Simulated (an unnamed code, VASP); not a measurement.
# Cross-check of WSeS between VASP and the unnamed code

Wanted: the spread between two codes on one cell, functional and k mesh. The cell is taken from a series of runs on this material, whose earlier steps may have relaxed, scaled, displaced or heated it; both programs get it as it stands.

Main program and level: unnamed code; plane waves, with VASP 6.6.1 beside it; PBEsol.

**1. Set-up**

The cell holds 3 atoms: 1 W, 1 S and 1 Se. Cell: a = 3.207 Å, b = 3.255 Å, c = 30.400 Å, α = 90.0°, β = 90.0°, γ = 119.5°. Vacuum lies along c.

**2. VASP: zone-centre phonons, PBEsol, pair 1**

Second derivatives magnify differences that forces hide, and they need a tight electronic threshold.

Lines of VASP's logs that name or quote its potential files are left out.

INCAR

```
SYSTEM = WSeS
PREC = Accurate
ENCUT = 600
EDIFF = 1E-08
NELM = 120
ISMEAR = 0
SIGMA = 0.01
LREAL = .FALSE.
ALGO = Normal
GGA = PS
NBANDS = 15
LASPH = .TRUE.
LORBIT = 11
LWAVE = .FALSE.
LCHARG = .FALSE.
ISIF = 2
LDIPOL = .TRUE.
IDIPOL = 3
DIPOL = 0.5 0.5 0.328
LVHAR = .TRUE.
IBRION = 8
GGA_COMPAT = .FALSE.
EFERMI = MIDGAP
NELMDL = -8
KPAR = 2
```

POSCAR

```
WSeS
1.0
    3.2069962185      0.0000000000      0.0000000000
   -1.6034981092      2.8328869990      0.0000000000
    0.0000000000      0.0000000000     30.4000000000
W S Se
1 1 1
Direct
    0.3341487196      0.6682974393      0.3297430440
    0.6661961511      0.3323923022      0.3797923029
    0.6663217959      0.3326435918      0.2740172846
```

KPOINTS

```
Automatic mesh
0
Gamma
12 12 1
0 0 0
```

PAW data sets: W, S and Se (PBE family, release 64).

Run with:

```console
$ mpirun -np 2 vasp_std
```

Numbers of over 12 decimals in the logs are rounded to 6 here.

Output:

```text
[banner, memory and clock lines left out]
running    2 mpi-ranks, on    1 nodes
 distrk:  each k-point on    1 cores,    2 groups
 distr:  one band on    1 cores,    1 groups

 POSCAR found type information on POSCAR W S Se
 POSCAR found :  3 types and       3 ions
|                                                                             |
|               ----> ADVICE to this user running VASP <----                  |
|                                                                             |
|     You enforced a specific xc type in the INCAR file but a different       |
|     [... a line on the potential file left out ...]
|     I HOPE YOU KNOW WHAT YOU ARE DOING!                                     |
|                                                                             |

 LDA part: xc-table for (Slater+PW92), standard interpolation
 POSCAR, INCAR and KPOINTS ok, starting setup
 FFT: planning ... GRIDC
 FFT: planning ... GRID_SOFT
 FFT: planning ... GRID
 WAVECAR not read
 entering main loop
       N       E                     dE             d eps       ncg     rms          rms(c)
DAV:   1     0.142851063129E+03    0.14285E+03   -0.60024E+03  1290   0.939E+02
DAV:   2    -0.660645691529E+01   -0.14946E+03   -0.13831E+03  2238   0.163E+02
DAV:   3    -0.250938895405E+02   -0.18487E+02   -0.18339E+02  1815   0.724E+01
DAV:   4    -0.254841273957E+02   -0.39024E+00   -0.38827E+00  1684   0.132E+01
DAV:   5    -0.254929808507E+02   -0.88535E-02   -0.88486E-02  1732   0.189E+00
DAV:   6    -0.254933361880E+02   -0.35534E-03   -0.35533E-03  1842   0.386E-01
DAV:   7    -0.254933468863E+02   -0.10698E-04   -0.10698E-04  1833   0.626E-02
DAV:   8    -0.254933473839E+02   -0.49752E-06   -0.49748E-06  1872   0.131E-02    0.254E+01
DAV:   9    -0.244817139491E+02    0.10116E+01   -0.26793E+00  2012   0.121E+01    0.106E+01
DAV:  10    -0.243411955682E+02    0.14052E+00   -0.10713E+00  1745   0.806E+00    0.549E+00
DAV:  11    -0.242626815430E+02    0.78514E-01   -0.16213E-01  1640   0.358E+00    0.764E-01
DAV:  12    -0.242615723685E+02    0.11092E-02   -0.28819E-02  1815   0.116E+00    0.334E-01
DAV:  13    -0.242600686908E+02    0.15037E-02   -0.56125E-03  1780   0.547E-01    0.146E-01
DAV:  14    -0.242599980740E+02    0.70617E-04   -0.48444E-04  1822   0.168E-01    0.797E-02
[...]
DAV:  25    -0.242605161154E+02   -0.38327E-05   -0.12166E-07  1591   0.105E-03    0.348E-04
DAV:  26    -0.242605174794E+02   -0.13639E-05   -0.20234E-08  1476   0.459E-04    0.847E-05
DAV:  27    -0.242605181366E+02   -0.65718E-06   -0.73066E-09  1377   0.256E-04    0.115E-04
DAV:  28    -0.242605183344E+02   -0.19780E-06   -0.83246E-11  1506   0.113E-04    0.471E-05
DAV:  29    -0.242605185454E+02   -0.21108E-06   -0.14500E-09  1213   0.122E-04    0.640E-05
DAV:  30    -0.242605185817E+02   -0.36210E-07    0.41443E-10  1401   0.578E-05    0.287E-05
DAV:  31    -0.242605186012E+02   -0.19505E-07    0.58308E-10  1261   0.425E-05    0.440E-06
DAV:  32    -0.242605186045E+02   -0.33466E-08    0.66179E-10  1331   0.229E-05
   1 F= -.24260519E+02 E0= -.24260519E+02  d E =0.000000E+00
 Linear response reoptimize wavefunctions to high precision
DAV:   1    -0.242605186047E+02   -0.15314E-09    0.68237E-10  1380   0.738E-06
DAV:   2    -0.242605186046E+02    0.25466E-10    0.68525E-10  1373   0.309E-06
 Linear response DOF=           9
 Linear response progress:
  Degree of freedom:   1/  9
       N       E                     dE             d eps       ncg     rms          rms(c)
RMM:   1    -0.115266419354E+00   -0.11527E+00   -0.10592E-01  4072   0.178E+00
RMM:   2    -0.110430125733E+00    0.48363E-02   -0.33968E-03  3469   0.362E-01    0.175E-01
RMM:   3    -0.109854434558E+00    0.57569E-03   -0.32050E-04  3514   0.983E-02    0.104E-01
RMM:   4    -0.109661129372E+00    0.19331E-03   -0.37702E-04  3474   0.118E-01    0.141E-02
RMM:   5    -0.109701500249E+00   -0.40371E-04   -0.69826E-06  3913   0.163E-02    0.336E-03
[...]
RMM:  11    -0.936279640611E-01   -0.25871E-07   -0.70505E-09  4158   0.308E-05    0.353E-06
RMM:  12    -0.936279606591E-01    0.34021E-08   -0.58049E-09  3873   0.282E-05    0.779E-07
 first order change of Fermi-energy  -0.27086E-03
 force on displaced ion       2 direction 1 : -10.499  -0.001   0.001
 Linear response progress:
  Degree of freedom:   5/  9
       N       E                     dE             d eps       ncg     rms          rms(c)
RMM:   1    -0.957387631609E-01   -0.95739E-01    0.11571E-02  3105   0.209E+00
RMM:   2    -0.940023503152E-01    0.17364E-02   -0.24904E-03  2081   0.385E-01    0.134E-01
RMM:   3    -0.941907137370E-01   -0.18836E-03   -0.12428E-04  2120   0.701E-02    0.776E-02
RMM:   4    -0.944626659803E-01   -0.27195E-03   -0.79528E-05  2203   0.460E-02    0.142E-02
RMM:   5    -0.944075915492E-01    0.55074E-04   -0.39264E-06  2319   0.110E-02    0.592E-03
RMM:   6    -0.943832753785E-01    0.24316E-04   -0.63313E-07  2284   0.405E-03    0.257E-03
RMM:   7    -0.943835296859E-01   -0.25431E-06   -0.18221E-08  2332   0.773E-04    0.173E-03
RMM:   8    -0.943916996200E-01   -0.81699E-05   -0.80331E-08  2128   0.115E-03    0.367E-04
RMM:   9    -0.943911023279E-01    0.59729E-06   -0.13223E-09  2402   0.275E-04    0.179E-04
[...]
RMM:   8    -0.145718736170E+00   -0.91003E-04   -0.21566E-06  2290   0.642E-03    0.242E-03
RMM:   9    -0.145780791479E+00   -0.62055E-04   -0.18778E-06  2232   0.475E-03    0.119E-03
RMM:  10    -0.145835241299E+00   -0.54450E-04   -0.12021E-06  2295   0.347E-03    0.605E-04
RMM:  11    -0.145854478078E+00   -0.19237E-04   -0.73748E-07  2402   0.217E-03    0.314E-04
RMM:  12    -0.145858227401E+00   -0.37493E-05    0.19432E-08  2425   0.136E-03    0.162E-04
RMM:  13    -0.145863971103E+00   -0.57437E-05    0.20749E-07  2440   0.991E-04    0.940E-05
RMM:  14    -0.145862224109E+00    0.17470E-05    0.52141E-07  2504   0.565E-04    0.568E-05
[...]
RMM:  19    -0.145859001032E+00    0.12443E-06   -0.44114E-08  2315   0.468E-05    0.265E-06
RMM:  20    -0.145858969571E+00    0.31461E-07   -0.26599E-08  2257   0.406E-05    0.101E-06
RMM:  21    -0.145859012042E+00   -0.42471E-07   -0.29693E-08  2226   0.393E-05    0.114E-06
RMM:  22    -0.145859046308E+00   -0.34266E-07    0.59355E-09  2051   0.368E-05    0.716E-07
RMM:  23    -0.145859089558E+00   -0.43249E-07   -0.13228E-08  2080   0.367E-05    0.503E-07
RMM:  24    -0.145859137400E+00   -0.47842E-07   -0.26631E-09  2153   0.367E-05    0.309E-07
RMM:  25    -0.145859155749E+00   -0.18349E-07   -0.10026E-08  2075   0.364E-05    0.167E-07
RMM:  26    -0.145859161509E+00   -0.57602E-08   -0.96070E-09  2031   0.363E-05    0.670E-08
 first order change of Fermi-energy   0.13074E+01
 force on displaced ion       2 direction 3 :   0.000   0.331 -19.420
 Linear response progress:
  Degree of freedom:   7/  9
       N       E                     dE             d eps       ncg     rms          rms(c)
RMM:   1    -0.697906233376E-01   -0.69791E-01    0.36803E-02  5305   0.148E+00
RMM:   2    -0.688926156133E-01    0.89801E-03   -0.17844E-03  3631   0.293E-01    0.941E-02
RMM:   3    -0.689825284740E-01   -0.89913E-04   -0.63466E-05  3704   0.462E-02    0.565E-02
RMM:   4    -0.691304053639E-01   -0.14788E-03   -0.26512E-05  3793   0.318E-02    0.689E-03
RMM:   5    -0.690964185952E-01    0.33987E-04   -0.92862E-07  3862   0.645E-03    0.202E-03
RMM:   6    -0.690864403622E-01    0.99782E-05   -0.13717E-07  4027   0.179E-03    0.528E-04
RMM:   7    -0.690896784041E-01   -0.32380E-05   -0.48109E-08  3840   0.724E-04    0.156E-04
RMM:   8    -0.690892349500E-01    0.44345E-06    0.23417E-09  4095   0.164E-04    0.295E-05
RMM:   9    -0.690890234170E-01    0.21153E-06    0.30815E-08  4093   0.565E-05    0.128E-05
RMM:  10    -0.690889218690E-01    0.10155E-06   -0.41217E-10  4054   0.374E-05    0.320E-06
RMM:  11    -0.690889163300E-01    0.55390E-08   -0.70755E-09  4037   0.286E-05    0.248E-06
 first order change of Fermi-energy  -0.18165E-03
 force on displaced ion       3 direction 1 :  -9.231  -0.001  -0.001
 Linear response progress:
  Degree of freedom:   8/  9
       N       E                     dE             d eps       ncg     rms          rms(c)
RMM:   1    -0.705731870348E-01   -0.70573E-01    0.38364E-02  3032   0.149E+00
RMM:   2    -0.696334373651E-01    0.93975E-03   -0.17874E-03  2103   0.293E-01    0.954E-02
RMM:   3    -0.697206570054E-01   -0.87220E-04   -0.70326E-05  2157   0.457E-02    0.572E-02
RMM:   4    -0.698729166232E-01   -0.15226E-03   -0.33053E-05  2209   0.326E-02    0.732E-03
RMM:   5    -0.698459381399E-01    0.26978E-04   -0.14254E-06  2274   0.654E-03    0.369E-03
RMM:   6    -0.698279999252E-01    0.17938E-04   -0.33370E-07  2258   0.309E-03    0.750E-04
RMM:   7    -0.698280223015E-01   -0.22376E-07   -0.24351E-08  2343   0.571E-04    0.317E-04
RMM:   8    -0.698299032721E-01   -0.18810E-05   -0.76662E-09  2160   0.389E-04    0.720E-05
RMM:   9    -0.698296769342E-01    0.22634E-06    0.17995E-09  2414   0.107E-04    0.210E-05
RMM:  10    -0.698294144179E-01    0.26252E-06    0.24226E-09  2189   0.548E-05    0.538E-06
RMM:  11    -0.698294347737E-01   -0.20356E-07    0.11695E-09  2418   0.348E-05    0.191E-06
RMM:  12    -0.698294324543E-01    0.23194E-08    0.43894E-08  2198   0.312E-05    0.927E-07
 first order change of Fermi-energy  -0.54551E-03
 force on displaced ion       3 direction 2 :  -0.000  -9.027  -0.275
 Linear response progress:
  Degree of freedom:   9/  9
       N       E                     dE             d eps       ncg     rms          rms(c)
RMM:   1    -0.146206494201E+00   -0.14621E+00    0.74109E-02  3669   0.199E+00
RMM:   2    -0.127325443116E+00    0.18881E-01   -0.11888E-02  2249   0.687E-01    0.321E-01
RMM:   3    -0.122887385019E+00    0.44381E-02   -0.13603E-02  2292   0.412E-01    0.229E-01
RMM:   4    -0.122073997783E+00    0.81339E-03   -0.83192E-04  2117   0.143E-01    0.155E-01
RMM:   5    -0.122267962092E+00   -0.19396E-03   -0.51356E-04  2238   0.101E-01    0.423E-02
RMM:   6    -0.122308337660E+00   -0.40376E-04   -0.55220E-05  2239   0.372E-02    0.232E-02
RMM:   7    -0.122466430712E+00   -0.15809E-03   -0.11216E-05  2176   0.181E-02    0.572E-03
RMM:   8    -0.122480342692E+00   -0.13912E-04   -0.47180E-07  2243   0.395E-03    0.328E-03
RMM:   9    -0.122557920901E+00   -0.77578E-04   -0.22125E-06  2231   0.560E-03    0.140E-03
RMM:  10    -0.122614165198E+00   -0.56244E-04   -0.12833E-06  2320   0.382E-03    0.706E-04
RMM:  11    -0.122643136870E+00   -0.28972E-04   -0.93997E-07  2452   0.264E-03    0.349E-04
RMM:  12    -0.122650159116E+00   -0.70222E-05   -0.31904E-07  2494   0.180E-03    0.272E-04
RMM:  13    -0.122654159017E+00   -0.39999E-05    0.57803E-07  2488   0.777E-04    0.124E-04
RMM:  14    -0.122653179938E+00    0.97908E-06    0.40672E-07  2525   0.684E-04    0.630E-05
[...]
RMM:  20    -0.122649060436E+00    0.56975E-07    0.20398E-08  2338   0.383E-05    0.270E-06
RMM:  21    -0.122649119157E+00   -0.58721E-07    0.16918E-08  2257   0.328E-05    0.173E-06
RMM:  22    -0.122649186884E+00   -0.67727E-07    0.19060E-08  2227   0.320E-05    0.136E-06
RMM:  23    -0.122649243852E+00   -0.56968E-07    0.11902E-08  2299   0.313E-05    0.547E-07
RMM:  24    -0.122649274689E+00   -0.30837E-07    0.78623E-09  2000   0.303E-05    0.701E-07
RMM:  25    -0.122649298836E+00   -0.24148E-07    0.12664E-08  2144   0.303E-05    0.338E-07
RMM:  26    -0.122649309755E+00   -0.10918E-07    0.87767E-09  1990   0.300E-05    0.222E-07
RMM:  27    -0.122649313152E+00   -0.33979E-08    0.13817E-08  1783   0.299E-05    0.966E-08
 first order change of Fermi-energy  -0.15311E+01
 force on displaced ion       3 direction 3 :  -0.000  -0.279 -18.542
 Linear response finished
```

Parts of OUTCAR (step 2):

```text
ion  position               nearest neighbor table
   1  0.334  0.668  0.330-   2 2.41   2 2.41   2 2.42   3 2.52   3 2.52   3 2.53
   2  0.666  0.332  0.380-   1 2.41   1 2.41   1 2.42
   3  0.666  0.333  0.274-   1 2.52   1 2.52   1 2.53

  LATTYP: Found a base centered orthorhombic cell.
 ALAT       =     3.2069962185
 B/A-ratio  =     1.7666918237
 C/A-ratio  =     9.4792752871

 Subroutine GETGRP returns: Found  2 space group operations
 (whereof  2 operations were pure point group operations)

The static configuration has the point symmetry C_1h.

 Found     43 irreducible k-points:

   k-points           NKPTS =     43   k-points in BZ     NKDIM =     43   number of bands    NBANDS=     15

   dimension x,y,z NGX =    28 NGY =   28 NGZ =  250
   dimension x,y,z NGXF=    56 NGYF=   56 NGZF=  500

   ENCUT  =  600.0 eV  44.10 Ry    6.64 a.u.   6.41  6.50 60.72*2*pi/ulx,y,z

   NELECT =      18.0000    total number of electrons

 k-points in reciprocal lattice and weights: Automatic mesh
   0.00000000  0.00000000  0.00000000       0.007
   0.08333333 -0.00000000  0.00000000       0.028
   0.16666667 -0.00000000  0.00000000       0.028
   0.25000000 -0.00000000  0.00000000       0.028
   0.33333333  0.00000000  0.00000000       0.028
   0.41666667 -0.00000000  0.00000000       0.028
   0.50000000 -0.00000000  0.00000000       0.014
   0.00000000  0.08333333  0.00000000       0.014
   0.08333333  0.08333333  0.00000000       0.028
[...]
0.16666667  0.41666667  0.00000000       0.014
   0.00000000  0.50000000  0.00000000       0.007

 dipolmoment           0.000000      0.000000      0.034129 electrons x Angstroem

 average (electrostatic) potential at core
       1 -48.5965       2 -94.6574       3 -61.2928

  Total       -0.4104848     -1.6251287     -0.0783392     -0.0000000      0.0002597      0.0000000
  in kB       -2.3812575     -9.4275115     -0.4544523     -0.0000000      0.0015064      0.0000000
  external PRESSURE =      -4.0877404 kB  Pullay stress =       0.0000000 kB

  energy-cutoff  :      600.00
  volume of cell :      276.19
      direct lattice vectors                 reciprocal lattice vectors
     3.206996219  0.000000000  0.000000000     0.311818266  0.176498392  0.000000000
    -1.603498109  2.832886999  0.000000000     0.000000000  0.352996784  0.000000000
     0.000000000  0.000000000 30.400000000     0.000000000  0.000000000  0.032894737

 POSITION                                       TOTAL-FORCE (eV/Angst)
 -----------------------------------------------------------------------------------
     -0.00000      1.89321     10.02419         0.000000      0.001091      0.012103
      1.60350      0.94163     11.54569        -0.000000     -0.000487     -0.028888
      1.60350      0.94234      8.33013        -0.000000     -0.000604      0.016785
 -----------------------------------------------------------------------------------
    total drift:                                0.000000     -0.000138     -0.000092

 Eigenvectors and eigenvalues of the dynamical matrix
 ----------------------------------------------------

   1 f  =   13.047237 THz    81.978208 2PiTHz  435.208984 cm-1    53.959013 meV
             X         Y         Z           dx          dy          dz
     -0.000000  1.893211 10.024189     0.000000    0.013763   -0.385746
      1.603498  0.941630 11.545686    -0.000000   -0.035074    0.916381
      1.603498  0.942342  8.330125    -0.000000    0.001380    0.100118

   2 f  =    9.933371 THz    62.413214 2PiTHz  331.341607 cm-1    41.081105 meV
             X         Y         Z           dx          dy          dz
     -0.000000  1.893211 10.024189    -0.463393   -0.000000   -0.000000
      1.603498  0.941630 11.545686     0.873247    0.000000    0.000000
      1.603498  0.942342  8.330125     0.150685    0.000000    0.000000

   3 f  =    9.800980 THz    61.581372 2PiTHz  326.925492 cm-1    40.533577 meV
             X         Y         Z           dx          dy          dz
     -0.000000  1.893211 10.024189    -0.000000    0.462778    0.021155
      1.603498  0.941630 11.545686     0.000000   -0.872671   -0.028856
      1.603498  0.942342  8.330125     0.000000   -0.150112   -0.021642

   4 f  =    8.500730 THz    53.411663 2PiTHz  283.553839 cm-1    35.156180 meV
             X         Y         Z           dx          dy          dz
     -0.000000  1.893211 10.024189     0.000000    0.002674    0.396872
      1.603498  0.941630 11.545686    -0.000000    0.027815    0.264082
      1.603498  0.942342  8.330125    -0.000000   -0.021657   -0.878353

   5 f  =    6.092290 THz    38.278986 2PiTHz  203.216916 cm-1    25.195675 meV
             X         Y         Z           dx          dy          dz
     -0.000000  1.893211 10.024189     0.402258    0.000000   -0.000000
      1.603498  0.941630 11.545686     0.358803    0.000000    0.000000
      1.603498  0.942342  8.330125    -0.842288   -0.000000    0.000000

   6 f  =    6.025216 THz    37.857551 2PiTHz  200.979584 cm-1    24.918281 meV
             X         Y         Z           dx          dy          dz
     -0.000000  1.893211 10.024189    -0.000000    0.402758   -0.012359
      1.603498  0.941630 11.545686    -0.000000    0.357420    0.000646
      1.603498  0.942342  8.330125     0.000000   -0.842083    0.027918

   7 f/i=    0.000682 THz     0.004285 2PiTHz    0.022751 cm-1     0.002821 meV
             X         Y         Z           dx          dy          dz
     -0.000000  1.893211 10.024189     0.789592   -0.000000   -0.000000
      1.603498  0.941630 11.545686     0.329696   -0.000000   -0.000000
      1.603498  0.942342  8.330125     0.517538   -0.000000   -0.000000

   8 f/i=    0.001115 THz     0.007005 2PiTHz    0.037186 cm-1     0.004610 meV
             X         Y         Z           dx          dy          dz
     -0.000000  1.893211 10.024189     0.000000    0.789573    0.000148
      1.603498  0.941630 11.545686     0.000000    0.329679    0.000025
      1.603498  0.942342  8.330125     0.000000    0.517578    0.000156

   9 f/i=    0.795365 THz     4.997425 2PiTHz   26.530518 cm-1     3.289364 meV
             X         Y         Z           dx          dy          dz
     -0.000000  1.893211 10.024189     0.000000   -0.000818    0.832522
      1.603498  0.941630 11.545686     0.000000   -0.002089    0.299454
      1.603498  0.942342  8.330125     0.000000    0.002185    0.466074

 ELASTIC MODULI CONTR FROM IONIC RELAXATION (kBar)
 Direction    XX          YY          ZZ          XY          YZ          ZX
 --------------------------------------------------------------------------------
 XX         -91.6631    -70.5432   -214.1352     -0.0000      4.0083      0.0000
 YY         -70.5432    -94.9315   -220.0009     -0.0000     -3.6372     -0.0000
 ZZ        -214.1352   -220.0009   -576.1114     -0.0000     -0.3225     -0.0000
 XY          -0.0000     -0.0000     -0.0000     -8.9756     -0.0000      5.3019
 YZ           4.0083     -3.6372     -0.3225     -0.0000   -285.5016     -0.0000
 ZX           0.0000     -0.0000     -0.0000      5.3019     -0.0000   -262.4646
 --------------------------------------------------------------------------------

 vacuum level on the upper side and lower side of the slab         2.547         1.867
```

This run has no spin polarisation, so a moment on W, if there is one, isn't seen. The gap is read on the k-mesh alone, so it is an upper bound where the band edges lie off the mesh. Energies printed during the response cycles are not total energies of the cell. The PAW data sets were made with PBE, which is usual practice but a small mismatch for other functionals. The data set W keeps the semicore shell frozen, which is cheaper and a little less accurate.

**A fault in the set-up: the dipole correction in a response run**

The input of VASP's phonon run in step 2 combines linear response (IBRION = 8) with the dipole correction (LDIPOL). VASP doesn't warn of that, but in this version the combination can spoil the modes that move atoms along the normal. The modes show it: a free slab can be moved in any direction at no cost, so three of them must be zero, yet only two lie within 10 cm⁻¹ of zero.

The rerun leaves the dipole correction out. Changes to INCAR:

```diff
-LDIPOL = .TRUE.
-IDIPOL = 3
-DIPOL = 0.5 0.5 0.328
-LVHAR = .TRUE.
-KPAR = 2
+KPAR = 16
```

KPAR shares the k points among the ranks. The runs side by side:

| run | LDIPOL |
| --- | --- |
| first run | on |
| rerun | off |
| finite displacements | on |

The modes in cm⁻¹, with imaginary ones negative and each column sorted, so that a row need not be the same vibration throughout:

| no. | first run | rerun | finite displacements |
| --- | --- | --- | --- |
| 1 | -26.5 | 0.0 | 0.0 |
| 2 | 0.0 | 0.0 | 0.0 |
| 3 | 0.0 | 0.0 | 0.0 |
| 4 | 201.0 | 201.0 | 201.0 |
| 5 | 203.2 | 203.2 | 203.2 |
| 6 | 283.6 | 281.6 | 281.5 |
| 7 | 326.9 | 326.9 | 326.8 |
| 8 | 331.3 | 331.4 | 331.3 |
| 9 | 435.2 | 417.8 | 417.7 |

Finite displacements (IBRION = 6) are an independent check, and do work with the dipole correction. Row by row, the rerun and that check differ by at most 0.1 cm⁻¹. The first run was on 2 MPI ranks of Intel Xeon Platinum 8259CL at 2.50GHz (Skylake/Cascade Lake), shared host. The new runs used another build of VASP 6.6.1, on 16 MPI ranks of AMD EPYC (Zen 3) in a virtual machine, shared host.

Row by row, the first run and the rerun differ most at no. 1 (-26.5 against 0.0 cm⁻¹) and no. 9 (435.2 against 417.8 cm⁻¹). The new values replace the first ones. The other numbers above are still those of the first settings.

(Continued in part 2 of 2.)

[Lines on the potential files, build, host, timing and source positions are cut from VASP's logs without a mark.]

[Logs are printed without paths, hosts, clocks, repeated set-up lines and the standing remarks that a program may print on its own settings, such as how far it seeks lower states.]

[Hosts, paths, dates, database ids (printed as entryN), source tags and the programs' standing remarks are cut or masked in the printed files.]

[VASP runs that did not converge can be left out without a line of their own.]
